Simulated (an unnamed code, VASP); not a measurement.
# ZrS2 in two plane-wave programs, part 2 of 2

One calculation is typed for both programs; each brings its own data sets and cutoff. How far apart do they land?

VASP 6.6.1 and the unnamed code.

So far: The starting structure; VASP: G0W0 gap, PBE.

## 3. The unnamed code: G0W0 gap, PBE

Level of this step: the unnamed code beside VASP: G0W0 on Kohn-Sham DFT, plane waves, PBE, G0W0 (unnamed code).

The unnamed code runs on its default PAW (the set named soft_2) files.

The same cell, functional and mesh now go to the unnamed code, which takes its cutoff from its data sets.

File input.yaml:

```yaml
crystal:
  lattice:
    - [3.5933298766, 0.0, 0.0]
    - [-1.7966649383, 3.1119149572, 0.0]
    - [0.0, 0.0, 5.7909050506]
  atoms:
    - { symbol: Zr, position: [0.0, 0.0, 0.0] }
    - { symbol: S, position: [0.6666666667, 0.3333333333, 0.7494213467] }
    - { symbol: S, position: [0.3333333333, 0.6666666667, 0.2505786533] }
hamiltonian:
  xc: pbe
  pseudopotentials: { kind: paw }
kpoints:
  mp_grid: { grid: [6, 6, 4] }
scf:
  occupations: { method: fixed }
gw:
  n_empty_bands: 268
  ecut_chi: 150.0
  qp_bands: [v2, c2]
  qp_kpoints: band_edges
  screening: { model: contour_deformation }
```

Command:

```sh
> dft run input.yaml --threads 4 --pin off --max-ram 9216MiB --backend cpu --events-out ev --progress --plain --runs-dir out
```

Numbers of over 12 decimals in the logs are rounded to 6 here.

The log of the run:

```text
Engine: dft, aarch64-unknown-linux-gnu
Pseudopotentials: kind: paw
Pseudopotential: Zr, paw, valence charge 12, recommended cutoff 420 eV (normal), Zr.paw
Pseudopotential: S, paw, valence charge 6, recommended cutoff 420 eV (normal), S.paw
Functional definition: PBE
  parameter kappa = 0.804
  parameter beta = 0.066725
  exchange = pbe_x(kappa = kappa, mu = beta*pi^2/3)
  correlation = pbe_c(beta = beta)
Crystal: 3 atoms, lattice volume = 64.755 Å³
Basis set: ecut = 420 eV, 1243 PW (Γ)
Bands: 16, of which v1, the nominal top of the filled ones, is band 12 counted from 1 (11 counted from 0)
Symmetry: 12 space group operations
Space group: P-3m1 (ITA 164), of the structure as read, at distance tolerance 4.0e-5 Å
k-points: 24 of 144
Non-local potential: Zr, projectors of the file, l = 0: 3, l = 1: 2, l = 2: 2, l = 3: 2
Non-local potential: S, projectors of the file, l = 0: 2, l = 1: 2, l = 2: 2
PAW form: soft (Blöchl's): semilocal exchange-correlation on the pseudo side does not see the compensation charge
PAW one-centre angular grid: Zr, 590 points (default); XC on 64 Gauss nodes
PAW one-centre angular grid: S, 110 points (default); XC on 64 Gauss nodes
Initial density: superposition of atomic densities (neutral atoms: chi_scale 0, normalization atom), corrected by the library's trained network
Initial wavefunctions: pseudopotential atomic-orbital guess
Functional: x = pbe(κ = 0.804, μ = 0.219515), c = pbe(β = 0.066725)
SCF iter   1: F=—  HF=-5992.536059 eV  |F-HF|=—  |Δ(HF+E_count)|=         —  Δρ=1.36e-3  dr2=1.61e-3  ethr=1.77e-3  ⟨swp⟩=4.9  Hψ=1892  notcnv=0  defer=37
preconditioner: auto → Resta (q_TF=auto, 2.312 Å⁻¹)  ε∞=6.3  [insulator: Δε(μ)=0.748 eV  Ē_g=8.013 eV  n_scr=22 (ndim 8)  ℏωp=18.5 eV  f_vac=0.011  ε∞_Penn≈6.3]
SCF iter   2: F=—  HF=-5992.534983 eV  |F-HF|=—  |Δ(HF+E_count)|=   1.08e-3  Δρ=7.08e-4  dr2=4.22e-4  ethr=6.70e-6  ⟨swp⟩=2.2  Hψ=893  notcnv=0  defer=45
SCF iter   3: F=—  HF=-5992.535171 eV  |F-HF|=—  |Δ(HF+E_count)|=   1.87e-4  Δρ=1.53e-4  dr2=2.27e-5  ethr=1.76e-6  ⟨swp⟩=2.0  Hψ=574  notcnv=0  defer=45
SCF iter   4: F=—  HF=-5992.535176 eV  |F-HF|=—  |Δ(HF+E_count)|=   4.97e-6  Δρ=9.19e-5  dr2=1.55e-5  ethr=9.48e-8  ⟨swp⟩=2.2  Hψ=562  notcnv=0
SCF iter   5: F=—  HF=-5992.535174 eV  |F-HF|=—  |Δ(HF+E_count)|=   1.53e-6  Δρ=3.23e-5  dr2=2.05e-6  ethr=6.45e-8  ⟨swp⟩=2.0  Hψ=471  notcnv=0
SCF iter   6: F=-5992.535174 eV  HF=-5992.535174 eV  |F-HF|=4.90e-8  |Δ(HF+E_count)|=   2.61e-7  Δρ=6.09e-6  dr2=2.83e-8  ethr=4.17e-10  ⟨swp⟩=3.5  Hψ=1434  notcnv=0
SCF 1 converged in 6 iterations: F = -5992.535174 eV  dr2 = 2.83e-8
  greatest PAW one-centre occupation: 0.995 electrons in one spin orbital (limit 2), on the Zr atom at site 0 (counted from 0), in its partial waves of l = 0
NSCF: frozen V_eff on 24 k-points
G₀W₀ screening: q 1/24
G₀W₀ screening: q 2/24 (q-point 16)
G₀W₀ screening: q 3/24 (q-point 18)
G₀W₀ screening: q 4/24 (q-point 19)
G₀W₀ screening: q 5/24 (q-point 20)
G₀W₀ screening: q 6/24 (q-point 21)
G₀W₀ screening: q 7/24 (q-point 4)
G₀W₀ screening: q 8/24 (q-point 5)
G₀W₀ screening: q 9/24 (q-point 6)
G₀W₀ screening: q 10/24 (q-point 7)
G₀W₀ screening: q 11/24 (q-point 8)
G₀W₀ screening: q 12/24 (q-point 9)
G₀W₀ screening: q 13/24 (q-point 10)
G₀W₀ screening: q 14/24 (q-point 11)
G₀W₀ screening: q 15/24 (q-point 13)
G₀W₀ screening: q 16/24 (q-point 15)
G₀W₀ screening: q 17/24
G₀W₀ screening: q 18/24 (q-point 23)
G₀W₀ screening: q 19/24 (q-point 12)
G₀W₀ screening: q 20/24 (q-point 14)
G₀W₀ screening: q 21/24 (q-point 2)
G₀W₀ screening: q 22/24
G₀W₀ screening: q 23/24 (q-point 24)
G₀W₀ screening: q 24/24 (q-point 3)
G₀W₀ self-energy: k 1/16
G₀W₀ self-energy: k 2/16
G₀W₀ self-energy: k 3/16
G₀W₀ self-energy: k 4/16
G₀W₀ self-energy: k 5/16
G₀W₀ self-energy: k 6/16
G₀W₀ self-energy: k 7/16
G₀W₀ self-energy: k 8/16
G₀W₀ self-energy: k 9/16
G₀W₀ self-energy: k 10/16
G₀W₀ self-energy: k 11/16
G₀W₀ self-energy: k 12/16
G₀W₀ self-energy: k 13/16
G₀W₀ self-energy: k 14/16
G₀W₀ self-energy: k 15/16
G₀W₀ self-energy: k 16/16
SCF converged after 6 iterations
Free energy (F): -5992.535174 eV
Harris-Foulkes:  -5992.535174 eV  (|F-HF|=4.90e-8)
Internal energy: -5992.535174 eV  (E = F + TS)
E sigma→0 (E₀):  -5992.535174 eV
Fermi energy:    7.781444 eV
--- Per-component energies (eV) ---
  E_band       = -149.818611
  E_kinetic    = 549.842560
  E_local      = -1256.312890  (includes V_loc(G=0)·N_el)
  E_nonlocal   = 134.771662
  E_hartree    = 439.860287
  E_xc         = -357.995484
  E_vxc        = -368.487880  (∫ρ·V_xc dr)
  E_paw        = -4153.984383  (= ΣΔE_a)
  E_vpaw       = -89.351279  (= ΣTr[D̂ρ^β])
  E_aug_tail   = 0.000026  (compensation charges beyond the density's cutoff)
  E_ewald      = -1348.716953
  E_smearing   = -0.000000  (= −TS)
  E_closure    = 0.000000  (closes the sum)
  Σ components = -5992.535174   (vs F -5992.535174, Δ=0.00e0)
--- Band table (eV; the first three rows and the last of 24) ---
  k-point 0: bands = [... 8 lower, 4.8774, 7.6912, 7.6912, 7.7814, 9.3321, 9.3321, 10.0290, 12.7152]
  k-point 1: bands = [... 8 lower, 4.9008, 6.8285, 7.6054, 7.6054, 9.3104, 9.3104, 10.3586, 12.9403]
  k-point 2: bands = [... 8 lower, 4.9250, 5.7414, 7.5221, 7.5221, 9.2883, 9.2883, 10.5171, 13.1849]
  k-point 23: bands = [... 8 lower, 4.5863, 5.5862, 5.8301, 5.8301, 10.1922, 10.6426, 10.6426, 13.5937]
--- G₀W₀: contour deformation, 7 samples at zero and on the imaginary axis and 1 off it, 144 q-points, 268 empty bands' worth ---
  eigenvalues of the whole cell's RPA ε∞ on this k-mesh (on a slab, of 1 + 4πα/V) = 5.9996, 14.0168, 14.0168; static W/v taken at q = 0 is 0.083495
  gw.qp_kpoints: band_edges: 16 of 24 stored k-points solved, in 1 pass; an edge of the gap read off the rows below is read off those points alone
    valence top: of the k-points left out ik 14 came nearest to being solved in a further pass, in band 12 (counted from 1, as in the quasiparticle table): it holds the edge there only if its correction is more favourable than any solved in that band by at least 0.558 eV; those differ by 0.142 eV
    conduction bottom: of the k-points left out ik 6 came nearest to being solved in a further pass, in band 13 (counted from 1, as in the quasiparticle table): it holds the edge there only if its correction is more favourable than any solved in that band by at least 0.752 eV; those differ by 0.168 eV
    ik  band        ε_KS         Σx   Σc(E_QP)       V_xc       Z   E_QP_lin       E_QP  E_QP is
     0    11      7.6912   -18.2461     1.6302   -16.0943  0.7376     7.1637     7.1697  root
     0    12      7.7814   -17.9770     1.6724   -15.7834  0.7331     7.2541     7.2603  root
     0    13      9.3321   -10.5492    -5.0592   -16.0649  0.7385     9.7943     9.7886  root
     0    14      9.3321   -10.5492    -5.0592   -16.0649  0.7385     9.7943     9.7886  root
     1    11      7.6054   -18.1951     1.6691   -16.0007  0.7365     7.0737     7.0800  root
     1    12      7.6054   -18.1951     1.6691   -16.0007  0.7365     7.0737     7.0800  root
     1    13      9.3104   -10.5068    -5.0457   -16.0054  0.7391     9.7689     9.7633  root
     1    14      9.3104   -10.5068    -5.0457   -16.0054  0.7391     9.7689     9.7633  root
     2    11      7.5221   -18.1545     1.7111   -15.9133  0.7354     6.9855     6.9921  root
     2    12      7.5221   -18.1545     1.7111   -15.9133  0.7354     6.9855     6.9921  root
     2    13      9.2883   -10.4634    -5.0319   -15.9448  0.7396     9.7431     9.7378  root
     2    14      9.2883   -10.4634    -5.0319   -15.9448  0.7396     9.7431     9.7378  root
     3    11      7.0418   -17.7419     1.5866   -15.6701  0.7322     6.5507     6.5567  root
     3    12      7.6690   -18.0785     1.7423   -15.8251  0.7303     7.1519     7.1580  root
     3    13      9.3293   -10.4382    -4.7688   -15.5861  0.7379     9.7122     9.7084  root
     3    14     10.0896   -10.9268    -5.1960   -16.5336  0.7214    10.5061    10.5003  root
     4    11      7.1050   -17.7385     1.5306   -15.7285  0.7334     6.6200     6.6256  root
     4    12      7.3237   -17.8712     1.8069   -15.5483  0.7281     6.8007     6.8078  root
     4    13      9.2913   -10.3702    -4.7925   -15.5465  0.7391     9.6788     9.6750  root
     4    14     10.0928   -10.9803    -5.1486   -16.5315  0.7218    10.5008    10.4953  root
     5    11      6.6773   -17.6403     2.1341   -14.9665  0.7171     6.1268     6.1376  root
     5    12      6.9613   -17.6708     1.6243   -15.5541  0.7309     6.4625     6.4689  root
     5    13      9.2838   -10.4064    -4.7336   -15.5116  0.7402     9.6589     9.6554  root
     5    14     10.0983   -10.9780    -5.1871   -16.5743  0.7212    10.5134    10.5076  root
[...]
20    11      5.6573   -18.2968     2.5488   -15.2440  0.6963     5.1453     5.1535  root
    20    12      6.2721   -17.9601     2.3916   -15.0082  0.7106     5.6999     5.7118  root
    20    13      9.6003   -10.7515    -4.6174   -15.6870  0.7314     9.9212     9.9184  root
    20    14     10.6477   -10.4394    -5.5598   -16.4268  0.7151    11.0817    11.0753  root
    23    11      5.8301   -18.4544     2.4299   -15.5766  0.6947     5.3762     5.3822  root
    23    12      5.8301   -18.4544     2.4299   -15.5766  0.6947     5.3762     5.3822  root
    23    13     10.1922   -10.2171    -5.6331   -16.3029  0.7236    10.6522    10.6449  root
    23    14     10.6426   -10.2508    -5.5010   -16.1521  0.7135    11.0489    11.0430  root
```

The job ended after 3.1 min (4 threads of Arm Neoverse V1, shared host; peak memory 0.83 GiB; 12 min of CPU time).

## 4. Differences

Known differences besides the potentials themselves: the two programs' PAW sets differ in cores and partial waves; the cutoff is 420 eV in the unnamed code and 370 eV in VASP; the unnamed code integrates over frequency by contour deformation, VASP on a grid of NOMEGA points. Total energies have different zeros and are not compared.

Both answers:

| quantity | unnamed code | VASP | difference |
| --- | --- | --- | --- |
| G0W0 gap on the mesh (eV) | 1.58 | 1.74 | -0.16 |
| PBE gap under it (eV) | 0.74 | 0.74 | 0.00 |

VASP's log warns that its frequency grid doesn't suit quasiparticle energies on this mesh.

## 5. What the set-up changes

Further runs change the set-up of one program: the unnamed code's method, potentials or start, or VASP's data sets, cutoff or form of LDA. The table gives the unnamed code less VASP for each quantity, since a change that brings one quantity closer may part another.

| run | G0W0 gap on the mesh (eV) | PBE gap under it (eV) |
| --- | --- | --- |
| as above | -0.16 | -0.0020 |
| unnamed code's larger PAW set (cutoff 580 eV) | -0.17 | -0.0010 |
| norm-conserving potentials (cutoff 898 eV) | -0.17 | 0.0023 |

Wall times of the further runs, in the table's order: the unnamed code 3.6 min and the unnamed code 4.4 min, on 4 threads of Arm Neoverse V1, shared host.

## 6. What came out

- difference in G0W0 gap on the mesh (G0W0 gap, PBE): -0.16 eV

The difference in G0W0 gap on the mesh is -0.16 eV (G0W0 gap, PBE), beyond the 0.15 eV picked in this series as the mark of a large difference. G0W0 gap, PBE, the unnamed code's larger PAW set (cutoff 580 eV): the difference in PBE gap under it goes from -0.0020 to -0.0010 eV. G0W0 gap, PBE, norm-conserving potentials (cutoff 898 eV): the difference in PBE gap under it goes from -0.0020 to 0.0023 eV. How closely two codes agree says nothing of how well the functional describes the real material.

## Correction: the frequency grid was too coarse

The run discussed here is shown in an earlier part, not in this one.

Before these numbers are used, one warning in the log of VASP's G0W0 run needs an answer:

```text
 -----------------------------------------------------------------------------
|                                                                             |
|           W    W    AA    RRRRR   N    N  II  N    N   GGGG   !!!           |
|           W    W   A  A   R    R  NN   N  II  NN   N  G    G  !!!           |
|           W    W  A    A  R    R  N N  N  II  N N  N  G       !!!           |
|           W WW W  AAAAAA  RRRRR   N  N N  II  N  N N  G  GGG   !            |
|           WW  WW  A    A  R   R   N   NN  II  N   NN  G    G                |
|           W    W  A    A  R    R  N    N  II  N    N   GGGG   !!!           |
|                                                                             |
|     Automatic setting of frequency mesh for GW failed. Frequency mesh       |
|     properly not suitable for determining QP energies. Consider             |
|     increasing number of kpoints.                                           |
|                                                                             |
 -----------------------------------------------------------------------------
```

With NOMEGA = 48 and the range left to VASP, the grid reaches 312 eV, and near 10 eV its points lie 0.61 eV apart. Its first step, 0.74 eV, is too large beside a starting gap of 0.74 eV. The warning suggests more k points, but the grid itself can be refined on the same mesh. A coarse grid also brings a wide broadening, because the default CSHIFT goes as OMEGAMAX/NOMEGA, and that shifts the quasiparticle levels.

The cure is more frequencies, with the end of the grid's dense part (OMEGAMAX) set by hand. CSHIFT is fixed as well, or the broadening would change with every grid. After a fresh ground state and empty bands, the GW step runs with these changes:

```diff
-NOMEGA = 48
+NOMEGA = 384
+MAXMEM = 1400
+OMEGAMAX = 30
+CSHIFT = 0.2
```

MAXMEM only caps each rank's memory. One finer run alone wouldn't show convergence, so it is part of a series:

| run | NOMEGA | OMEGAMAX (eV) | CSHIFT (eV) | spacing near 10 eV (eV) | grid warning | gap (eV) |
| --- | --- | --- | --- | --- | --- | --- |
| first run | 48 | default | default | 0.61 | yes | 1.742 |
| the same again | 48 | default | default | 0.61 | yes | 1.742 |
| test | 192 | 30 | 0.4 | 0.30 | no | 1.609 |
| test | 192 | 30 | 0.2 | 0.30 | no | 1.583 |
| rerun | 384 | 30 | 0.2 | 0.15 | no | 1.585 |

Doubling the grid from 192 to 384 points moves the gap by 2 meV, and the warning is gone. Halving the broadening from 0.4 to 0.2 eV moves it by 26 meV. The rerun is thus converged in the frequency integration to about 0.02 eV. The first run was on 8 MPI ranks of AMD EPYC 7R43 (Zen 3), shared host. The new runs used another build of VASP 6.6.1, on 14 MPI ranks of AMD EPYC (Zen 4) in a virtual machine, shared host.

The quasiparticle gap on this mesh is 1.59 eV, not 1.74 eV: the first grid put it 0.16 eV (10 %) too high. The GW correction to the starting gap is +0.84 eV in place of +1.00 eV. Anything else that rests on VASP's first quasiparticle levels still carries the first grid's error. Convergence in the bands, the response cutoff and the k mesh is a separate matter, which this test doesn't settle.

Beside the unnamed code, whose run is unchanged:

| quantity (eV) | unnamed code | VASP, first | VASP, rerun | difference, first | difference, rerun |
| --- | --- | --- | --- | --- | --- |
| G0W0 gap | 1.58 | 1.74 | 1.59 | -0.16 | 0.00 |

The two programs' G0W0 gaps were 0.16 eV apart, and now agree to 0.01 eV. Most of the first difference came from VASP's frequency grid.

[Lines on the potential files, build, host, timing and source positions are cut from VASP's logs without a mark.]

[Logs are printed without paths, hosts, clocks, repeated set-up lines and the standing remarks that a program may print on its own settings, such as how far it seeks lower states.]

[Hosts, paths, dates, database ids (printed as entryN), source tags and the programs' standing remarks are cut or masked in the printed files.]
